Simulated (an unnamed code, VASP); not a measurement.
# SiC (Moissanite 3C) in two plane-wave programs

One calculation is typed for both programs; each brings its own data sets. How far apart do they land? The cell is taken from a series of runs on this material, whose earlier steps may have relaxed, scaled, displaced or heated it; both programs get it as it stands.

Main program and level: unnamed code; plane waves, with VASP 6.6.1 beside it; zone-centre phonons at LDA.

**1. Starting point**

Symmetry: F-43m, No. 216, cubic system. The conventional cell has a = 4.326 Å, b = 4.326 Å, c = 4.326 Å, α = 90.00°, β = 90.00°, γ = 90.00°. Nearest to Si lie 4 C at 1.87 Å. Nearest to C lie 4 Si at 1.87 Å. Farther neighbours are not listed.

Coordinates:

```cif
data_structure
_symmetry_space_group_name_H-M 'F-43m'
_symmetry_Int_Tables_number 216
_cell_length_a 4.3258
_cell_length_b 4.3258
_cell_length_c 4.3258
_cell_angle_alpha 90.000
_cell_angle_beta 90.000
_cell_angle_gamma 90.000
_cell_volume 80.95
loop_
_atom_site_label
_atom_site_type_symbol
_atom_site_symmetry_multiplicity
_atom_site_Wyckoff_symbol
_atom_site_fract_x
_atom_site_fract_y
_atom_site_fract_z
_atom_site_occupancy
Si1 Si 4 a 0.00000 0.00000 0.00000 1
C1 C 4 d 0.25000 0.25000 0.75000 1
```

**2. VASP: zone-centre phonons, LDA, pair 1**

Second derivatives magnify differences that forces hide, and they need a tight electronic threshold.

Lines of VASP's logs that name or quote its potential files are left out.

The input, INCAR:

```
SYSTEM = SiC
PREC = Accurate
ENCUT = 600
EDIFF = 1E-08
NELM = 120
ISMEAR = 0
SIGMA = 0.01
LREAL = .FALSE.
ALGO = Normal
GGA = PW92
NBANDS = 10
LORBIT = 11
LWAVE = .FALSE.
LCHARG = .FALSE.
ISIF = 2
IBRION = 8
LEPSILON = .TRUE.
LASPH = .TRUE.
GGA_COMPAT = .FALSE.
EFERMI = MIDGAP
```

The input, POSCAR:

```
SiC
1.0
    0.0000000000      2.1629089461      2.1629089461
    2.1629089461      0.0000000000      2.1629089461
    2.1629089461      2.1629089461      0.0000000000
Si C
1 1
Direct
    0.0000000000      0.0000000000      0.0000000000
    0.2500000000      0.2500000000      0.2500000000
```

The input, KPOINTS:

```
Automatic mesh
0
Gamma
6 6 6
0 0 0
```

Potentials, in the order of the species: Si and C (LDA family, release 64).

On the command line:

```bash
> mpirun -np 1 vasp_std
```

Numbers of over 12 decimals in the logs are rounded to 6 here.

Output:

```text
[banner, memory and clock lines left out]
running    1 mpi-ranks, on    1 nodes
 distrk:  each k-point on    1 cores,    1 groups
 distr:  one band on    1 cores,    1 groups

 POSCAR found type information on POSCAR SiC
 POSCAR found :  2 types and       2 ions
|                                                                             |
|               ----> ADVICE to this user running VASP <----                  |
|                                                                             |
|     You enforced a specific xc type in the INCAR file but a different       |
|     [... a line on the potential file left out ...]
|     I HOPE YOU KNOW WHAT YOU ARE DOING!                                     |
|                                                                             |

 LDA part: xc-table for (Slater(with rela. corr.)+PW92), standard interpolation
 POSCAR, INCAR and KPOINTS ok, starting setup
 FFT: planning ... GRIDC
 FFT: planning ... GRID_SOFT
 FFT: planning ... GRID
 WAVECAR not read
 entering main loop
       N       E                     dE             d eps       ncg     rms          rms(c)
DAV:   1     0.562866178598E+01    0.56287E+01   -0.46846E+03   328   0.792E+02
DAV:   2    -0.180328736754E+02   -0.23662E+02   -0.21929E+02   420   0.121E+02
DAV:   3    -0.187591358287E+02   -0.72626E+00   -0.72505E+00   382   0.189E+01
DAV:   4    -0.187622242485E+02   -0.30884E-02   -0.30882E-02   380   0.163E+00
DAV:   5    -0.187622386338E+02   -0.14385E-04   -0.14385E-04   376   0.100E-01    0.931E+00
DAV:   6    -0.167430517543E+02    0.20192E+01   -0.75670E+00   332   0.133E+01    0.410E+00
DAV:   7    -0.166652529182E+02    0.77799E-01   -0.40489E-01   382   0.396E+00    0.182E+00
DAV:   8    -0.166444748473E+02    0.20778E-01   -0.27856E-02   332   0.109E+00    0.176E-01
DAV:   9    -0.166441109510E+02    0.36390E-03   -0.18246E-03   400   0.250E-01    0.947E-02
DAV:  10    -0.166441250413E+02   -0.14090E-04   -0.10837E-04   338   0.711E-02    0.314E-02
DAV:  11    -0.166441255336E+02   -0.49229E-06   -0.30377E-06   376   0.118E-02    0.127E-02
DAV:  12    -0.166441253112E+02    0.22234E-06   -0.65593E-07   336   0.421E-03    0.529E-04
DAV:  13    -0.166441253112E+02    0.13415E-10   -0.24681E-08   336   0.108E-03
   1 F= -.16644125E+02 E0= -.16644125E+02  d E =0.000000E+00
 Linear response reoptimize wavefunctions to high precision
DAV:   1    -0.166441253117E+02   -0.50841E-09   -0.41312E-10   232   0.147E-04
DAV:   2    -0.166441253117E+02    0.26148E-10   -0.14193E-11   174   0.349E-05
 Linear response G [H, r] |phi>, progress :
  Direction:   1
       N       E                     dE             d eps       ncg     rms
RMM:   1    -0.427762123807E+02   -0.42776E+02   -0.52598E+01   801   0.438E+01
RMM:   2    -0.332907759946E+02    0.94854E+01   -0.13820E+00   516   0.114E+01
RMM:   3    -0.333938618888E+02   -0.10309E+00    0.72048E-02   527   0.113E+00
RMM:   4    -0.334023703082E+02   -0.85084E-02    0.11806E-02   540   0.129E-01
RMM:   5    -0.334034341398E+02   -0.10638E-02    0.14933E-03   549   0.167E-02
RMM:   6    -0.334035675693E+02   -0.13343E-03    0.16487E-04   569   0.228E-03
RMM:   7    -0.334035820264E+02   -0.14457E-04    0.17999E-05   529   0.335E-04
RMM:   8    -0.334035829382E+02   -0.91176E-06   -0.19462E-06   443   0.572E-05
RMM:   9    -0.334035829016E+02    0.36567E-07    0.65449E-09   354   0.274E-05
RMM:  10    -0.334035829017E+02   -0.61156E-10    0.00000E+00   335   0.270E-05
 Linear response G [H, r] |phi>, progress :
  Direction:   2
       N       E                     dE             d eps       ncg     rms
RMM:   1    -0.403881024912E+02   -0.40388E+02   -0.71192E+01   799   0.413E+01
RMM:   2    -0.332307732345E+02    0.71573E+01   -0.22613E-01   512   0.969E+00
RMM:   3    -0.333653825158E+02   -0.13461E+00    0.89554E-02   524   0.911E-01
RMM:   4    -0.333745688912E+02   -0.91864E-02    0.11895E-02   536   0.102E-01
RMM:   5    -0.333756279766E+02   -0.10591E-02    0.14928E-03   550   0.131E-02
RMM:   6    -0.333757611618E+02   -0.13319E-03    0.16535E-04   571   0.182E-03
RMM:   7    -0.333757755531E+02   -0.14391E-04    0.23920E-05   521   0.269E-04
RMM:   8    -0.333757787380E+02   -0.31849E-05    0.19078E-06   440   0.502E-05
RMM:   9    -0.333757787361E+02    0.18609E-08   -0.92823E-09   375   0.270E-05
 Linear response G [H, r] |phi>, progress :
  Direction:   3
       N       E                     dE             d eps       ncg     rms
RMM:   1    -0.246419591915E+02   -0.24642E+02    0.93573E+01   745   0.418E+01
RMM:   2    -0.222714063030E+02    0.23706E+01   -0.23402E+00   511   0.104E+01
RMM:   3    -0.222566033177E+02    0.14803E-01   -0.34541E-02   514   0.108E+00
RMM:   4    -0.222558874116E+02    0.71591E-03   -0.36875E-04   551   0.126E-01
RMM:   5    -0.222558864965E+02    0.91510E-06   -0.42822E-06   535   0.172E-02
RMM:   6    -0.222558867487E+02   -0.25220E-06    0.68266E-07   541   0.248E-03
RMM:   7    -0.222558868086E+02   -0.59976E-07    0.62160E-07   501   0.382E-04
RMM:   8    -0.222558866967E+02    0.11192E-06    0.37403E-06   410   0.691E-05
RMM:   9    -0.222558866969E+02   -0.22266E-09    0.30771E-08   338   0.270E-05
 Linear response to external field (no local field effect), progress :
  Direction:   1
       N       E                     dE             d eps       ncg     rms          rms(c)
[...]
change of polarisation eV/A/(eV/A) component  3 :     0.073    -0.076     0.379
 dielectric tensor                  component  3 :     0.655    -0.675     4.387
 Linear response to external field, progress :
  Direction:   1
       N       E                     dE             d eps       ncg     rms          rms(c)
RMM:   1    -0.373904797968E+00   -0.37390E+00   -0.15624E+00  2053   0.253E+00
RMM:   2    -0.383466010846E+00   -0.95612E-02   -0.27536E-03  1467   0.364E-01    0.883E-01
RMM:   3    -0.373563023654E+00    0.99030E-02   -0.49916E-03  1438   0.421E-01    0.513E-01
RMM:   4    -0.382973577589E+00   -0.94106E-02   -0.61302E-03  1455   0.469E-01    0.752E-02
RMM:   5    -0.385056243314E+00   -0.20827E-02   -0.13598E-04  1468   0.856E-02    0.956E-03
RMM:   6    -0.385146696498E+00   -0.90453E-04   -0.12941E-06  1526   0.849E-03    0.475E-03
RMM:   7    -0.385193635033E+00   -0.46939E-04   -0.64844E-08  1502   0.218E-03    0.285E-04
RMM:   8    -0.385196909825E+00   -0.32748E-05    0.16197E-09  1603   0.402E-04    0.115E-04
RMM:   9    -0.385196114634E+00    0.79519E-06    0.43874E-10  1319   0.131E-04    0.194E-05
RMM:  10    -0.385196302814E+00   -0.18818E-06   -0.43935E-12   812   0.302E-05    0.642E-06
 change of polarisation eV/A/(eV/A) component  1 :     0.730     0.235     0.131
 dielectric tensor                  component  1 :     7.525     2.099     1.175
 Linear response to external field, progress :
  Direction:   2
       N       E                     dE             d eps       ncg     rms          rms(c)
RMM:   1    -0.373904256633E+00   -0.37390E+00   -0.15624E+00  2054   0.253E+00
RMM:   2    -0.383465944038E+00   -0.95617E-02   -0.27531E-03  1466   0.364E-01    0.883E-01
RMM:   3    -0.373562914487E+00    0.99030E-02   -0.49923E-03  1438   0.421E-01    0.513E-01
RMM:   4    -0.382973567059E+00   -0.94107E-02   -0.61305E-03  1455   0.469E-01    0.752E-02
RMM:   5    -0.385056342403E+00   -0.20828E-02   -0.13593E-04  1468   0.856E-02    0.956E-03
RMM:   6    -0.385146797122E+00   -0.90455E-04   -0.12850E-06  1529   0.849E-03    0.475E-03
RMM:   7    -0.385193736047E+00   -0.46939E-04   -0.64218E-08  1503   0.218E-03    0.285E-04
RMM:   8    -0.385197012146E+00   -0.32761E-05    0.21028E-09  1599   0.402E-04    0.115E-04
RMM:   9    -0.385196217375E+00    0.79477E-06    0.36274E-10  1322   0.131E-04    0.195E-05
RMM:  10    -0.385196403619E+00   -0.18624E-06    0.71117E-12   796   0.302E-05    0.647E-06
 change of polarisation eV/A/(eV/A) component  2 :     0.235     0.730     0.124
 dielectric tensor                  component  2 :     2.102     7.525     1.112
 Linear response to external field, progress :
  Direction:   3
       N       E                     dE             d eps       ncg     rms          rms(c)
RMM:   1    -0.373904230734E+00   -0.37390E+00   -0.15624E+00  2053   0.253E+00
RMM:   2    -0.383465951465E+00   -0.95617E-02   -0.27529E-03  1467   0.364E-01    0.883E-01
RMM:   3    -0.373562920206E+00    0.99030E-02   -0.49917E-03  1438   0.421E-01    0.513E-01
RMM:   4    -0.382973580575E+00   -0.94107E-02   -0.61298E-03  1455   0.469E-01    0.752E-02
RMM:   5    -0.385056337958E+00   -0.20828E-02   -0.13593E-04  1468   0.856E-02    0.956E-03
RMM:   6    -0.385146794930E+00   -0.90457E-04   -0.12853E-06  1525   0.849E-03    0.476E-03
RMM:   7    -0.385193736119E+00   -0.46941E-04   -0.64115E-08  1502   0.218E-03    0.285E-04
RMM:   8    -0.385197011235E+00   -0.32751E-05    0.23771E-09  1603   0.402E-04    0.115E-04
RMM:   9    -0.385196217296E+00    0.79394E-06    0.14182E-09  1315   0.131E-04    0.195E-05
RMM:  10    -0.385196403295E+00   -0.18600E-06   -0.44540E-12   806   0.301E-05    0.650E-06
 change of polarisation eV/A/(eV/A) component  3 :     0.176     0.191     0.730
 dielectric tensor                  component  3 :     1.570     1.705     7.525
 Linear response DOF=           2
 Linear response progress:
  Degree of freedom:   1/  2
       N       E                     dE             d eps       ncg     rms          rms(c)
RMM:   1    -0.167204285359E-01   -0.16720E-01   -0.10619E-02  2126   0.873E-01
RMM:   2    -0.144275504515E-01    0.22929E-02   -0.98889E-04  1425   0.189E-01    0.133E-01
RMM:   3    -0.142676490651E-01    0.15990E-03    0.19852E-04  1452   0.482E-02    0.756E-02
RMM:   4    -0.143440581295E-01   -0.76409E-04    0.17246E-04  1450   0.472E-02    0.889E-03
RMM:   5    -0.143579553780E-01   -0.13897E-04   -0.11848E-05  1465   0.784E-03    0.132E-03
RMM:   6    -0.143544462728E-01    0.35091E-05    0.16175E-06  1492   0.760E-04    0.640E-04
RMM:   7    -0.143530237443E-01    0.14225E-05    0.22096E-06  1494   0.247E-04    0.786E-05
RMM:   8    -0.143533198788E-01   -0.29613E-06    0.29710E-08  1543   0.408E-05    0.199E-05
RMM:   9    -0.143533469612E-01   -0.27082E-07    0.63818E-09  1545   0.125E-05    0.323E-06
RMM:  10    -0.143533433592E-01    0.36020E-08   -0.23205E-08  1430   0.238E-06    0.971E-07
 first order change of Fermi-energy  -0.15943E+01
 force on displaced ion       1 direction 1 : -19.787  -0.000  -0.000
 Born effective charge ion    1 direction 1 :   2.658   0.000   0.000
 Linear response progress:
  Degree of freedom:   2/  2
       N       E                     dE             d eps       ncg     rms          rms(c)
RMM:   1    -0.126867951787E+00   -0.12687E+00    0.56066E-02  1966   0.208E+00
RMM:   2    -0.123834603748E+00    0.30333E-02   -0.19847E-03  1407   0.402E-01    0.210E-01
RMM:   3    -0.123879391465E+00   -0.44788E-04   -0.72038E-04  1369   0.177E-01    0.103E-01
RMM:   4    -0.124950805525E+00   -0.10714E-02   -0.57246E-04  1384   0.148E-01    0.188E-02
RMM:   5    -0.124934105789E+00    0.16700E-04    0.46708E-07  1464   0.219E-02    0.186E-03
RMM:   6    -0.124943564244E+00   -0.94585E-05    0.46634E-07  1511   0.248E-03    0.906E-04
RMM:   7    -0.124939135876E+00    0.44284E-05    0.53896E-07  1503   0.493E-04    0.105E-04
RMM:   8    -0.124939848242E+00   -0.71237E-06   -0.49576E-09  1492   0.102E-04    0.291E-05
RMM:   9    -0.124939719773E+00    0.12847E-06   -0.39001E-08  1593   0.236E-05    0.664E-06
RMM:  10    -0.124939756805E+00   -0.37032E-07   -0.10208E-08  1565   0.611E-06    0.189E-06
RMM:  11    -0.124939755939E+00    0.86596E-09    0.35392E-10  1268   0.125E-06    0.224E-07
 first order change of Fermi-energy   0.15948E+01
 force on displaced ion       2 direction 1 : -19.789   0.000   0.000
 Born effective charge ion    2 direction 1 :  -2.859   0.000   0.000
 Born effective charges drift removed
 Linear response finished
```

From OUTCAR (step 2):

```text
ion  position               nearest neighbor table
   1  0.000  0.000  0.000-   2 1.87   2 1.87   2 1.87   2 1.87
   2  0.250  0.250  0.250-   1 1.87   1 1.87   1 1.87   1 1.87

  LATTYP: Found a face centered cubic cell.
 ALAT       =     4.3258178922

 Subroutine GETGRP returns: Found 24 space group operations
 (whereof 24 operations were pure point group operations)

The static configuration has the point symmetry T_d .

 Found     16 irreducible k-points:

   k-points           NKPTS =     16   k-points in BZ     NKDIM =     16   number of bands    NBANDS=     10

   dimension x,y,z NGX =    24 NGY =   24 NGZ =   24
   dimension x,y,z NGXF=    48 NGYF=   48 NGZF=   48

   ENCUT  =  600.0 eV  44.10 Ry    6.64 a.u.   6.11  6.11  6.11*2*pi/ulx,y,z

   NELECT =       8.0000    total number of electrons

 k-points in reciprocal lattice and weights: Automatic mesh
   0.00000000  0.00000000  0.00000000       0.005
   0.16666667  0.00000000  0.00000000       0.037
   0.33333333  0.00000000  0.00000000       0.037
   0.50000000  0.00000000  0.00000000       0.019
   0.16666667  0.16666667  0.00000000       0.028
   0.33333333  0.16666667  0.00000000       0.111
   0.50000000  0.16666667  0.00000000       0.111
  -0.33333333  0.16666667  0.00000000       0.111
  -0.16666667  0.16666667  0.00000000       0.056
[...]
-0.33333333  0.33333333  0.16666667       0.111
  -0.33333333  0.50000000  0.16666667       0.056

 average (electrostatic) potential at core
       1 -81.6336       2 -48.7016

  Total        0.0656174      0.0656174      0.0656174     -0.0000000      0.0000000     -0.0000000
  in kB        5.1949901      5.1949901      5.1949901     -0.0000000      0.0000000     -0.0000000
  external PRESSURE =       5.1949901 kB  Pullay stress =       0.0000000 kB

  energy-cutoff  :      600.00
  volume of cell :       20.24
      direct lattice vectors                 reciprocal lattice vectors
     0.000000000  2.162908946  2.162908946    -0.231170157  0.231170157  0.231170157
     2.162908946  0.000000000  2.162908946     0.231170157 -0.231170157  0.231170157
     2.162908946  2.162908946  0.000000000     0.231170157  0.231170157 -0.231170157

 POSITION                                       TOTAL-FORCE (eV/Angst)
 -----------------------------------------------------------------------------------
      0.00000      0.00000      0.00000         0.000000      0.000000      0.000000
      1.08145      1.08145      1.08145        -0.000000     -0.000000     -0.000000
 -----------------------------------------------------------------------------------
    total drift:                                0.000000      0.000000      0.000000

 MACROSCOPIC STATIC DIELECTRIC TENSOR (including local field effects in DFT)
 ------------------------------------------------------
           7.525209    -0.000000    -0.000000
          -0.000000     7.525209     0.000000
          -0.000000     0.000000     7.525209
 ------------------------------------------------------

 PIEZOELECTRIC TENSOR (including local field effects)  for field in x, y, z        (C/m^2)
          XX          YY          ZZ          XY          YZ          ZX
  --------------------------------------------------------------------------------
  x     0.00000    -0.00000     0.00000     0.00000    -0.99691     0.00000
  y    -0.00000    -0.00000     0.00000     0.00000     0.00000    -0.99691
  z     0.00000     0.00000     0.00000    -0.99691     0.00000     0.00000

 BORN EFFECTIVE CHARGES (including local field effects) (in |e|, cummulative output)
 ---------------------------------------------------------------------------------
 ion    1
    1     2.75781     0.00000    -0.00000
    2    -0.00000     2.75781    -0.00000
    3     0.00000    -0.00000     2.75781
 ion    2
    1    -2.75781    -0.00000     0.00000
    2     0.00000    -2.75781     0.00000
    3    -0.00000     0.00000    -2.75781

 Eigenvectors and eigenvalues of the dynamical matrix
 ----------------------------------------------------

   1 f  =   23.976455 THz   150.648512 2PiTHz  799.768465 cm-1    99.158607 meV
             X         Y         Z           dx          dy          dz
      0.000000  0.000000  0.000000     0.000000    0.000000   -0.547298
      1.081454  1.081454  1.081454     0.000000    0.000000    0.836938

   2 f  =   23.976455 THz   150.648512 2PiTHz  799.768465 cm-1    99.158607 meV
             X         Y         Z           dx          dy          dz
      0.000000  0.000000  0.000000     0.547298   -0.000000    0.000000
      1.081454  1.081454  1.081454    -0.836938    0.000000    0.000000

   3 f  =   23.976455 THz   150.648512 2PiTHz  799.768465 cm-1    99.158607 meV
             X         Y         Z           dx          dy          dz
      0.000000  0.000000  0.000000     0.000000   -0.547298    0.000000
      1.081454  1.081454  1.081454     0.000000    0.836938    0.000000

   4 f/i=    0.000553 THz     0.003476 2PiTHz    0.018453 cm-1     0.002288 meV
             X         Y         Z           dx          dy          dz
      0.000000  0.000000  0.000000    -0.801265    0.241743    0.000000
      1.081454  1.081454  1.081454    -0.523970    0.158083    0.000000

   5 f/i=    0.000553 THz     0.003476 2PiTHz    0.018453 cm-1     0.002288 meV
             X         Y         Z           dx          dy          dz
      0.000000  0.000000  0.000000     0.000000    0.000000    0.836938
      1.081454  1.081454  1.081454     0.000000    0.000000    0.547298

   6 f/i=    0.000553 THz     0.003476 2PiTHz    0.018453 cm-1     0.002288 meV
             X         Y         Z           dx          dy          dz
      0.000000  0.000000  0.000000     0.241743    0.801265    0.000000
      1.081454  1.081454  1.081454     0.158083    0.523970    0.000000

 MACROSCOPIC STATIC DIELECTRIC TENSOR IONIC CONTRIBUTION
 ------------------------------------------------------
           3.436681     0.000000    -0.000000
           0.000000     3.436681     0.000000
          -0.000000    -0.000000     3.436681
 ------------------------------------------------------

 ELASTIC MODULI CONTR FROM IONIC RELAXATION (kBar)
 Direction    XX          YY          ZZ          XY          YZ          ZX
 --------------------------------------------------------------------------------
 XX          -0.0000      0.0000      0.0000     -0.0000      0.0000      0.0000
 YY           0.0000     -0.0000     -0.0000     -0.0000     -0.0000      0.0000
 ZZ           0.0000     -0.0000     -0.0000      0.0000     -0.0000      0.0000
 XY          -0.0000     -0.0000      0.0000   -272.8020      0.0000     -0.0000
 YZ           0.0000     -0.0000     -0.0000      0.0000   -272.8020      0.0000
 ZX           0.0000      0.0000      0.0000      0.0000     -0.0000   -272.8020
 --------------------------------------------------------------------------------

 PIEZOELECTRIC TENSOR IONIC CONTR  for field in x, y, z        (C/m^2)
          XX          YY          ZZ          XY          YZ          ZX
  --------------------------------------------------------------------------------
  x    -0.00000     0.00000     0.00000    -0.00000     0.91110     0.00000
  y    -0.00000    -0.00000    -0.00000    -0.00000     0.00000     0.91110
  z     0.00000     0.00000    -0.00000     0.91110    -0.00000     0.00000
```

**Correction: too coarse a k mesh for the dielectric tensor**

The dielectric tensor of VASP's phonon run in step 2 comes from a 6×6×6 mesh. It converges far more slowly with the k mesh than the energy does, because the transitions with the least energy weigh most and often lie in a small part of the zone. VASP doesn't warn of that, so only denser meshes can show it.

The rerun has a denser mesh (without the modes, to save time). Changes to INCAR:

```diff
-IBRION = 8
+KPAR = 8
```

KPOINTS:

```
Automatic mesh
0
Gamma
12 12 12
0 0 0
```

KPAR shares the k points among the ranks. The runs side by side:

| run | k mesh | ε∞ xx | Born charge xx of the first Si (e) | Born charge xx of the first C (e) |
| --- | --- | --- | --- | --- |
| first run | 6×6×6 | 7.525 | 2.758 | -2.758 |
| the same again | 6×6×6 | 7.525 | 2.758 | -2.758 |
| test | 9×9×9 | 6.997 | 2.720 | -2.720 |
| rerun | 12×12×12 | 6.929 | 2.717 | -2.717 |

The last step of the series changes these results by at most 0.069 in ε∞ and 0.004 e, which is about how well the rerun is converged in this setting. The first run was on 1 MPI rank of Intel Xeon 6975P-C (Granite Rapids), shared host. The new runs used another build of VASP 6.6.1, on 8 MPI ranks of AMD EPYC (Zen 5) in a virtual machine, shared host.

ε∞ xx goes from 7.525 to 6.929 (-7.9 %). The new values replace the first ones. The other numbers above are still those of the first settings.

[end of part 1 of 2]

[Lines on the potential files, build, host, timing and source positions are cut from VASP's logs without a mark.]

[Logs are printed without paths, hosts, clocks, repeated set-up lines and the standing remarks that a program may print on its own settings, such as how far it seeks lower states.]

[Hosts, paths, dates, database ids (printed as entryN), source tags and the programs' standing remarks are cut or masked in the printed files.]
